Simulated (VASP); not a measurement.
# ZnO (zincite) with PBE: from relaxation to properties (continued)

Aim: relax ZnO (zincite) with PBE, compute its properties on that cell and hold them against experiment. The steps: full relaxation (PBE), second relaxation, density, ELF and potential (PBE), bands along the symmetry lines (PBE), density of states (PBE), zone-centre phonons (PBE), independent-particle dielectric function (PBE), core levels (PBE), bands along the symmetry lines (HSE06) and bands along the symmetry lines (TB-mBJ). The start is a cell from a database of measured crystal structures.

Main program and level: VASP 6.6.1; PBE; plane waves and PAW (Zn, O), in the first sound run; inputs show where later runs differ.

**Measured values to reproduce.**

“Local structures of polar wurtzites Zn1-xMgxO studied by Raman and 67Zn/25Mg NMR spectroscopies and by total neutron scattering” (2008, arxiv:0808.0492) reports for ZnO, wurtzite, by time-of-flight neutron powder diffraction (polycrystalline, from oxalate precursor, 298 K): lattice constant a (a, Rietveld) 3.24945 ± 1e-05 Å; lattice constant c (c, Rietveld) 5.20574 ± 3e-05 Å.

“Effect of Strain and Surface Proximity on the Acceptor Grouping in ZnO” (2023, pmc:10652265) quotes from earlier work for ZnO, wurtzite (bulk crystal): band gap (experimental band gap quoted from earlier work) about 3.38 eV [literature gap quoted in the computational methods as the target for the +U parameters …].

“Two Photon–Pumped Whispering‐Gallery Mode Lasing and Dynamic Regulation” (2019, pmc:6864518) reports for ZnO, wurtzite, by polarised confocal micro-Raman, 532 nm (single microrod grown by vapour-phase transport, unstrained, light polarised perpendicular to c, 300 K): Raman mode (E2(low)) 95 cm⁻¹ [single microrod on PET; all modes in this set lie about 4 cm-1 below usual ZnO values …]; Raman mode (A1(TO)) 374 cm⁻¹ [single microrod on PET; all modes in this set lie about 4 cm-1 below usual ZnO values …]; Raman mode (E2(high)) 434.6 cm⁻¹ [single microrod on PET; all modes in this set lie about 4 cm-1 below usual ZnO values …].

Most raw output is cut from this account.

## 3. Second relaxation

A relaxation keeps the plane waves of the cell it began with, so it is repeated from the new cell, on a basis made for it. The mesh changes with the cell too.

INCAR is that of step 2.

Contents of POSCAR:

```
ZnO
1.0
    3.2885064752      0.0000000000      0.0000000000
   -1.6442532376      2.8479301480      0.0000000000
    0.0000000000      0.0000000000      5.3018776255
Zn O
2 2
Direct
    0.3333333333      0.6666666667      0.4996979181
    0.6666666667      0.3333333333      0.9996979181
    0.6666666667      0.3333333333      0.3793120819
    0.3333333333      0.6666666667      0.8793120819
```

Contents of KPOINTS:

```
Automatic mesh
0
Gamma
8 8 4
0 0 0
```

Launch:

```console
mpirun -np 4 vasp_std
```

Wall time 20 s (4 MPI ranks); peak memory 0.59 GiB; 76 s of CPU time.

Little changed from the start: no atom moved by 0.005 Å and no cell edge by 0.1 %.

A gap read on the k-mesh alone can miss the band edges.

Numbers from this step:

| Item | Value |
| --- | --- |
| pressure | 0.03717 GPa |
| SCF cycles over all ionic steps | 15 |
| gap on the k-mesh | 0.7169 eV |
| least direct gap on the k-mesh | 0.7169 eV |

It ends with a largest force of 0.009 eV/Å and a pressure of 0.04 GPa. The volume moved by under 0.01 %: the run met its threshold at the first step.

## 4. Density, ELF and potential (PBE)

A single point on the relaxed cell gives a clean self-consistent state, with density, ELF and potential written out.

INCAR: that of step 3 with these lines changed.

```diff
@@ -13,7 +13,5 @@
 LWAVE = .FALSE.
-LCHARG = .FALSE.
-KPAR = 4
-IBRION = 2
-NSW = 60
-ISIF = 3
-EDIFFG = -0.01
+LCHARG = .TRUE.
+ISIF = 2
+LELF = .TRUE.
+LVHAR = .TRUE.
```

POSCAR is that of step 3.

KPOINTS is that of step 3.

Launch:

```console
mpirun -np 4 vasp_std
```

Elapsed: 22 s, on 4 MPI ranks; peak memory 0.38 GiB.

Numbers from this step:

```
SCF cycles : 15
```

Valence electrons inside each PAW sphere by angular momentum. Sphere charges, by row:

```tsv
atom	s (e)	p (e)	d (e)	tot (e)
Zn1	0.446	0.452	9.89	10.79
Zn2	0.446	0.452	9.89	10.79
O3	1.55	3.436	0	4.986
O4	1.55	3.436	0	4.986
```

Electrostatic potential energy in the ac plane at fractional y = 0.333, with atoms of Zn and O within 0.2 Å of it. With pseudopotentials it is smooth inside the atoms' cores, unlike the true potential.

Ten even steps from '_' (-45 eV) to '@' (4 eV):
```
@@@@@@@@@@@@%%######%%%%%%########
@@@@@@@@@@@@@@##################%%
@@@@@@@@@@@@@@%%################%%
@@@@@@@@@@@@@@@@%%############%%@@
@@@@@@@@@@@@@@@@@@%%%%%%%%%%@@@@@@
@@@@@@@@@@@@@@@@@@@@@@@@@@@@@@@@@@
@@@@@@@@@@@@@@@@@@@@@@@@@@@@@@@@@@
@@@@@@@@@@@@@@@@@@@@@@@@@@@@@@@@@@
@@@@@@@@@@@@@@@@@@@@@@@@@@@@@@@@@@
@@@@@@@@@@@@@@@@@@@@@@@@@@@@@@@@@@
@@@@%%%%%%@@@@@@@@@@@@@@@@@@@@@@@@
@@%%%%%%%%%%@@@@@@@@@@@@@@@@@@@@@@
%%%%%%##%%%%@@@@@@@@@@@@@@@@@@@@@@
@@%%%%%%%%%%@@@@@@%%**====**%%@@@@
@@%%%%%%%%%%@@@@%%==______..**@@@@
@@@@%%%%%%@@@@@@##..________--%%@@
@@@@@@@@@@@@@@@@##__________--%%@@
@@@@@@@@@@@@@@@@%%::________==@@@@
@@@@@@@@@@@@@@@@@@**::____==%%@@@@
@@@@@@@@@@@@@@@@@@@@%%####%%@@@@@@
@@@@@@@@@@@@@@@@@@@@@@%%@@@@@@@@@@
@@@@@@@@@@@@@@@@@@@@%%%%%%%%@@@@@@
@@@@@@@@@@@@@@@@%%##########%%%%@@
@@@@@@@@@@@@@@%%################%%
@@@@@@@@@@@@@@##################%%
@@@@@@@@@@@@%%######%%%%%%########
@@@@@@@@@@@@%%######%%%%%%%%######
```
Columns run along a (3.3 Å; values clipped at the 3rd and 97th percentile), rows up along c (5.3 Å). Atoms in or near the plane, at fractional coordinates: Zn at (0.67, 0.00), O at (0.67, 0.38).

Valence density in the ac plane at fractional y = 0.333, with atoms of Zn and O within 0.2 Å of it. It is the smooth field of the valence electrons, not physical close to the nuclei.

Ten steps, logarithmic in the rise over the least value, from '0' (0 e/Å³) to '9' (19 e/Å³):
```
11111122579998642
11222112367887532
12222211245665321
11222111122332111
11111111111111111
01111100000000000
00000000000000000
00000000000000000
00000000000000000
00000000000000000
01111100001111000
11111111112221111
11111111223333221
11111112345554322
11111122456776432
11111123467777542
11111123467887542
10000112457776532
10000012345665431
00000001234444321
00000001123332211
00000001122222110
00000001122332210
00000001245665321
10000012367887531
11000112578998642
11111112579999742
```
Columns run along a (3.3 Å), rows up along c (5.3 Å). Atoms in or near the plane, at fractional coordinates: Zn at (0.67, 0.00), O at (0.67, 0.38).

ELF in the ac plane at fractional y = 0.333, with atoms of Zn and O within 0.2 Å of it. It is the smooth field of the valence electrons, not physical close to the nuclei.

Ten even steps from '_' (0.00) to '@' (0.84):
```
::--++++==--......____________....
::==****++==::....__________......
--++******==::....................
--++******++--....::::::::::......
--++++**++==--......::::::......::
::--======--::....................
..::----::::....________________..
..............____________________
__..........______________________
..............____..........______
..................::--------::....
....::::::....::--++**##****==--..
....::::::....--++%%%%@@@@%%##++::
......::....::==%%@@@@@@@@@@@@##--
::..........--**@@@@@@%%%%@@@@%%++
::..........--##@@@@##++**%%@@@@**
--........::==%%@@@@##==++%%@@@@##
--........::==##@@@@%%####%%@@@@**
--..____....==**%%@@@@@@@@@@@@%%**
::..______..--++##@@@@@@@@@@%%**==
..__________..--==++**####**++==::
____________......::::::::::::....
____________........::....::......
..________......::....____....::..
..............::..__________..::..
....::::::....::..____________..::
..::--==--::..::..____________..::
```
Columns run along a (3.3 Å), rows up along c (5.3 Å). Atoms in or near the plane, at fractional coordinates: Zn at (0.67, 0.00), O at (0.67, 0.38).

In this run the pressure is 0.04 GPa, small enough to go on.

## 5. Bands along the symmetry lines (PBE)

Levels along the symmetry lines show where the bands peak and cross; KPOINTS_OPT computes them in the converged potential.

Contents of INCAR:

```
SYSTEM = ZnO
PREC = Accurate
ENCUT = 520
EDIFF = 1E-06
NELM = 100
ISMEAR = 0
SIGMA = 0.05
LREAL = .FALSE.
ALGO = Normal
GGA = PE
NBANDS = 32
LORBIT = 11
LWAVE = .FALSE.
LCHARG = .FALSE.
KPAR = 4
```

POSCAR is that of step 4.

KPOINTS is that of step 4.

Contents of KPOINTS_OPT:

```
Line mode
16
Line-mode
Reciprocal
  0.00000000   0.00000000   0.00000000 GAMMA
  0.50000000   0.00000000   0.00000000 M

  0.50000000   0.00000000   0.00000000 M
  0.33333333   0.33333333   0.00000000 K

  0.33333333   0.33333333   0.00000000 K
  0.00000000   0.00000000   0.00000000 GAMMA

  0.00000000   0.00000000   0.00000000 GAMMA
  0.00000000   0.00000000   0.50000000 A

  0.00000000   0.00000000   0.50000000 A
  0.50000000   0.00000000   0.50000000 L

  0.50000000   0.00000000   0.50000000 L
  0.33333333   0.33333333   0.50000000 H

  0.33333333   0.33333333   0.50000000 H
  0.00000000   0.00000000   0.50000000 A

  0.50000000   0.00000000   0.50000000 L
  0.50000000   0.00000000   0.00000000 M

  0.33333333   0.33333333   0.00000000 K
  0.33333333   0.33333333   0.50000000 H
```

Launch:

```console
mpirun -np 4 vasp_std
```

Run time: 67 s. Hardware: 4 MPI ranks; peak memory 0.71 GiB.

This step gave:

- bands: 32
- Fermi energy: 1.082 eV
- pressure: -3.92e-4 GPa
- least gap on mesh and path: 0.7168 eV
- least direct gap on mesh and path: 0.7168 eV

The electronic bands at the labelled points (eV, zero at the valence-band top; v1 is the highest filled band, c1 the lowest empty one):

```tsv
point	v4	v3	v2	v1	c1	c2	c3
Γ	-0.74	-0.08	0.00	0.00	0.72	5.06	8.05
0.47 of the way	-1.58	-1.34	-0.42	-0.33	2.96	6.67	8.05
M	-2.70	-2.12	-1.22	-0.79	5.59	6.81	7.52
0.47 of the way	-2.94	-2.28	-1.42	-1.11	6.17	7.31	7.59
K	-3.46	-1.82	-1.82	-1.64	7.44	7.44	7.67
0.47 of the way	-2.37	-1.77	-0.70	-0.65	3.97	7.30	8.25
Γ	-0.74	-0.08	0.00	0.00	0.72	5.06	8.05
0.47 of the way	-0.65	-0.65	-0.09	-0.09	1.75	4.62	8.46
A	-0.37	-0.37	-0.37	-0.37	3.34	3.34	9.89
0.53 of the way	-1.28	-1.28	-0.93	-0.93	4.76	4.76	9.16
L	-1.42	-1.42	-1.30	-1.30	5.62	5.62	8.18
0.53 of the way	-2.08	-2.08	-1.20	-1.20	6.45	6.45	8.24
H	-2.57	-2.57	-1.17	-1.17	7.74	7.74	7.94
0.53 of the way	-1.27	-1.27	-1.07	-1.07	4.88	4.88	9.27
A	-0.37	-0.37	-0.37	-0.37	3.34	3.34	9.89
jump to L	-1.42	-1.42	-1.30	-1.30	5.62	5.62	8.18
0.47 of the way	-2.08	-1.88	-1.07	-0.99	5.36	6.38	7.86
M	-2.70	-2.12	-1.22	-0.79	5.59	6.81	7.52
jump to K	-3.46	-1.82	-1.82	-1.64	7.44	7.44	7.67
0.47 of the way	-3.29	-1.88	-1.52	-1.52	7.52	7.52	7.76
H	-2.57	-2.57	-1.17	-1.17	7.74	7.74	7.94
```

Of the projections kept (Zn, O), the largest for each band there; the rest of the weight can lie on other orbitals:

```tsv
point	v4	v3	v2	v1	c1	c2	c3
Γ	O 0.64	O 0.68	O 0.66	O 0.66	Zn 0.61	Zn 0.79	O 0.74
M	Zn 0.54	O 0.62	O 0.56	O 0.65	Zn 0.60	Zn 0.54	Zn 0.68
K	Zn 0.73	O 0.53	O 0.53	O 0.56	Zn 0.52	Zn 0.52	Zn 0.89
Γ	O 0.64	O 0.68	O 0.66	O 0.66	Zn 0.61	Zn 0.79	O 0.74
A	O 0.65	O 0.65	O 0.65	O 0.65	O 0.56	O 0.56	Zn 0.76
L	O 0.62	O 0.62	O 0.62	O 0.62	Zn 0.78	Zn 0.78	O 0.58
```

The path finds the gap of the mesh within 0.02 eV, so the mesh comes close to both band edges.

## 6. Density of states (PBE)

A density of states needs more k-points than a total energy; ISMEAR = -5 takes tetrahedra, and LORBIT projects the states on the PAW spheres. The mesh is finer than in the run before.

INCAR: that of step 5 with these lines changed.

```diff
@@ -5,3 +5,3 @@
 NELM = 100
-ISMEAR = 0
+ISMEAR = -5
 SIGMA = 0.05
@@ -15 +15,2 @@
 KPAR = 4
+NEDOS = 2001
```

POSCAR is that of step 5.

Contents of KPOINTS:

```
Automatic mesh
0
Gamma
12 12 6
0 0 0
```

Launch:

```console
mpirun -np 4 vasp_std
```

Run time: 51 s. Hardware: 4 MPI ranks; peak memory 0.77 GiB.

Numbers from this step:

```
irreducible k-points           : 76
Fermi energy                   : 0.8565 eV
pressure                       : 0.005167 GPa
gap on the k-mesh              : 0.7172 eV
least direct gap on the k-mesh : 0.7172 eV
```

The density of states has structure finer than the step of the table below, so its rows give means over 1 eV, whole bins alone (the curve runs from -12.0 to 8.70 eV). Peaks (eV: height): total -5.7: 13.9, -5.2: 19.0, -4.3: 24.4, -4.2: 29.5; Zn d -5.2: 13.4, -4.3: 23.7, -4.2: 28.8; O p -5.7: 2.94, -5.2: 3.15, -1.2: 3.37, 8.3: 1.86; Zn s -5.7: 0.901, -3.7: 0.565, 5.5: 0.291, 8.3: 1.77.

States under -12.0 eV and over 8.7 eV are left out. Density of states against energy, zero at the valence-band top; means over each step; values in states/eV/cell:

```tsv
energy (eV)	total	Zn d	O p	Zn s
-7	0	0	0	0
-6	3.27	1.72	0.686	0.199
-5	8.96	6.32	1.43	0.145
-4	9.21	8.33	0.314	0.147
-3	2.49	1.18	0.615	0.182
-2	3.12	0.920	1.26	0.0921
-1	4.38	1.12	2.20	0.0319
0	0.636	0.167	0.354	5.1e-4
1	0.0130	2.6e-4	0.00219	0.00299
2	0.102	0.00184	0.0234	0.0202
3	0.245	0.00202	0.0608	0.0453
4	0.457	0.00306	0.110	0.0834
5	0.898	0.0122	0.174	0.175
6	1.13	0.0290	0.196	0.210
7	1.08	0.0502	0.203	0.165
8	2.42	0.124	0.613	0.466
```

The gap on this mesh is 0.72 eV. In the top eV of the valence band the largest shares in the PAW spheres are O p 53 % and Zn d 26 %. The rest lies in smaller channels or between the spheres.

## 7. Zone-centre phonons (PBE)

Zone-centre modes test whether the atoms sit at a minimum within this cell. IBRION = 8 takes the force constants from linear response, which needs tightly converged orbitals.

Contents of INCAR:

```
SYSTEM = ZnO
PREC = Accurate
ENCUT = 520
EDIFF = 1E-08
NELM = 100
ISMEAR = 0
SIGMA = 0.05
LREAL = .FALSE.
ALGO = Normal
GGA = PE
NBANDS = 24
LORBIT = 11
LWAVE = .FALSE.
LCHARG = .FALSE.
KPAR = 4
IBRION = 8
LEPSILON = .TRUE.
ISIF = 2
```

POSCAR is that of step 6.

Contents of KPOINTS:

```
Automatic mesh
0
Gamma
8 8 4
0 0 0
```

Launch:

```console
mpirun -np 4 vasp_std
```

Run time: 7.7 min. Hardware: 4 MPI ranks; peak memory 1.7 GiB.

Energies printed during the response cycles are not total energies of the cell. With a direct gap this small, the dielectric response converges slowly with the mesh, so tensor and charges are uncertain; a mesh that holds the point of the least gap tends to give too large a tensor.

Numbers from this step:

```
bands                          : 24
irreducible k-points           : 30
pressure of the cell           : 0.02933 GPa
largest force of the cell      : 0.008707 eV/Å
Fermi energy                   : 1.127 eV
gap on the k-mesh              : 0.7169 eV
least direct gap on the k-mesh : 0.7169 eV
```

Electronic dielectric tensor with local fields:

```
7.21 0.00 0.00
0.00 7.21 0.00
0.00 0.00 6.89
```

Born effective charge (e), principal values of the symmetric part by kind of site:

```tsv
atom	atoms with these values	low	middle	high	mean
Zn1	2	2.18	2.18	2.23	2.19
O3	2	-2.23	-2.18	-2.18	-2.19
```

In full for O3:

```
-2.18  0.00  0.00
 0.00 -2.18  0.00
 0.00  0.00 -2.23
```

Transverse limit, no LO-TO splitting. The modes at Γ (shares of kinetic energy by element, %):

```tsv
mode	frequency (cm⁻¹)	symmetry	Zn %	O %
1	-0.7	acoustic	80	20
2	-0.3	acoustic	80	20
3	-0.3	acoustic	80	20
4	93.2	E2	86	14
5	93.2	E2	86	14
6	246.2	B	99	1
7	350.6	A1	20	80
8	373.7	E1	20	80
9	373.7	E1	20	80
10	404.2	E2	14	86
11	404.2	E2	14	86
12	509.2	B	1	99
```

Displacements in mode 4 (93.2 cm⁻¹), the largest set to 1:
```
Zn1  0.00 -1.00  0.00
Zn2  0.00  1.00  0.00
O3   0.00 -0.81  0.00
O4   0.00  0.81  0.00
```

Displacements in mode 7 (350.6 cm⁻¹), the largest set to 1:
```
Zn1  0.00  0.00  0.25
Zn2  0.00  0.00  0.25
O3   0.00  0.00 -1.00
O4   0.00  0.00 -1.00
```

The three acoustic modes lie within 0.7 cm⁻¹ of zero, and all others are real. By the characters of their eigenvectors the optical modes sort into (cm⁻¹) Raman active: E2 93, A1 351, E1 374, E2 404; infrared active: A1 351, E1 374; silent: B 246, B 509. B labels carry no number here, since it depends on the setting of the axes.

## 8. Independent-particle dielectric function (PBE)

LOPTICS sums transitions from filled to empty bands. The mesh is finer than in the run before. NBANDS is raised for it.

Contents of INCAR:

```
SYSTEM = ZnO
PREC = Accurate
ENCUT = 520
EDIFF = 1E-06
NELM = 100
ISMEAR = 0
SIGMA = 0.05
LREAL = .FALSE.
ALGO = Normal
GGA = PE
NBANDS = 50
LORBIT = 11
LWAVE = .FALSE.
LCHARG = .FALSE.
KPAR = 4
LOPTICS = .TRUE.
NEDOS = 1500
CSHIFT = 0.1
```

POSCAR is that of step 7.

Contents of KPOINTS:

```
Automatic mesh
0
Gamma
12 12 6
0 0 0
```

Launch:

```console
mpirun -np 4 vasp_std
```

The job ended after 74 s (4 MPI ranks; peak memory 1.4 GiB; 4.8 min of CPU time).

With so small a gap the low-energy part of the spectrum hangs on the few k-points near the gap and is not converged. These are independent-particle spectra without excitons or local fields, and fine structure depends on the mesh and on CSHIFT.

This step gave:

* SCF cycles: 13
* bands: 50
* irreducible k-points: 76
* Fermi energy: 1.045 eV
* pressure: -0.003321 GPa
* gap on the k-mesh: 0.7170 eV
* least direct gap on the k-mesh: 0.7170 eV

The imaginary dielectric function has structure finer than the step of the table below, so its rows give means over 1 eV, whole bins alone (the curve runs from 0 to 25.0 eV). Peaks (eV: height): xx 0.7: 2.55, 1.4: 2.55, 1.9: 2.51, 3.5: 2.12, 4.5: 1.96, 6.8: 3.23, 10.3: 5.22; zz 1.4: 3.42, 5.9: 2.88, 6.8: 4.42, 8.9: 3.07, 10.4: 4.31, 11.7: 4.96, 12.5: 4.81.

Table of imaginary dielectric function by photon energy; means over each step:

```tsv
photon energy (eV)	xx	zz
1	1.45	1.51
2	1.54	1.66
3	1.51	1.67
4	1.45	1.60
5	1.65	1.65
6	2.39	2.35
7	2.57	2.98
8	2.18	2.44
9	2.86	2.75
10	4.61	3.14
11	3.72	3.47
12	3.56	4.38
13	3.19	3.83
14	2.65	2.48
15	1.47	1.30
16	1.13	1.20
17	0.931	0.908
18	0.844	0.919
19	0.544	0.529
20	0.481	0.456
21	0.481	0.446
22	0.483	0.386
23	0.411	0.355
24	0.374	0.386
```

Real dielectric function against photon energy:

```tsv
photon energy (eV)	xx	zz
0	5.67	5.65
1	4.85	4.86
2	3.62	4.41
3	3.53	3.83
4	3.97	3.61
5	4.02	4.01
6	3.71	3.30
7	2.64	1.88
8	3.06	3.02
9	3.72	2.57
10	2.58	3.16
11	0.868	1.88
12	0.654	1.15
13	0.0755	-0.157
14	-0.784	-1.38
15	-0.780	-0.670
16	-0.315	-0.290
17	0.0255	-0.0275
18	0.0305	-0.00517
19	0.0978	0.0742
20	0.320	0.266
21	0.350	0.276
22	0.458	0.419
23	0.486	0.567
24	0.601	0.644
```

The mean of ε2 over directions passes 5 % of its top at 0.49 eV, against a least direct gap of 0.72 eV on this mesh; what lies under the gap is the tail of the broadening by CSHIFT.

## Correction: too coarse a k mesh for the dielectric tensor

The dielectric tensor of the phonon run in step 7 comes from a 8×8×4 mesh. It converges far more slowly with the k mesh than the energy does, because the transitions with the least energy weigh most and often lie in a small part of the zone. VASP doesn't warn of that, so only denser meshes can show it.

The rerun has a denser mesh (without the modes, to save time). Changes to INCAR:

```diff
-KPAR = 4
-IBRION = 8
```

KPOINTS:

```
Automatic mesh
0
Gamma
32 32 16
0 0 0
```

Before and after:

| run | k mesh | ε∞ xx | ε∞ zz | wall time |
| --- | --- | --- | --- | --- |
| first run | 8×8×4 | 7.213 | 6.889 | 7.7 min |
| the same again | 8×8×4 | 7.213 | 6.889 | 62 s (on 32 ranks) |
| test | 12×12×6 | 5.633 | 5.628 | 48 s (on 32 ranks) |
| test | 16×16×8 | 5.331 | 5.377 | 93 s (on 32 ranks) |
| test | 24×24×12 | 5.231 | 5.284 | 4.6 min (on 32 ranks) |
| rerun | 32×32×16 | 5.221 | 5.273 | 28 min |

The last step of the series changes these results by at most 0.012 in ε∞, which is about how well the rerun is converged in this setting. The first run was on 4 MPI ranks of AMD EPYC 7R43 (Zen 3), shared host. The new runs used another build of VASP 6.6.1, and the rerun was on 8 MPI ranks of AMD EPYC (Zen 4) in a virtual machine, shared host.

ε∞ xx goes from 7.213 to 5.221 (-27.6 %) and ε∞ zz goes from 6.889 to 5.273 (-23.5 %). The new values replace the first ones. The other numbers above are still those of the first settings.

[end of part 1 of 2]

[Lines on the potential files, build, host, timing and source positions are cut from VASP's logs without a mark.]

[Logs are printed without paths, hosts, clocks, repeated set-up lines and the standing remarks that a program may print on its own settings, such as how far it seeks lower states.]

[Hosts, paths, dates, database ids (printed as entryN), source tags and the programs' standing remarks are cut or masked in the printed files.]

[A measured line is paired with the nearest computed mode of its activity, which favours agreement.]
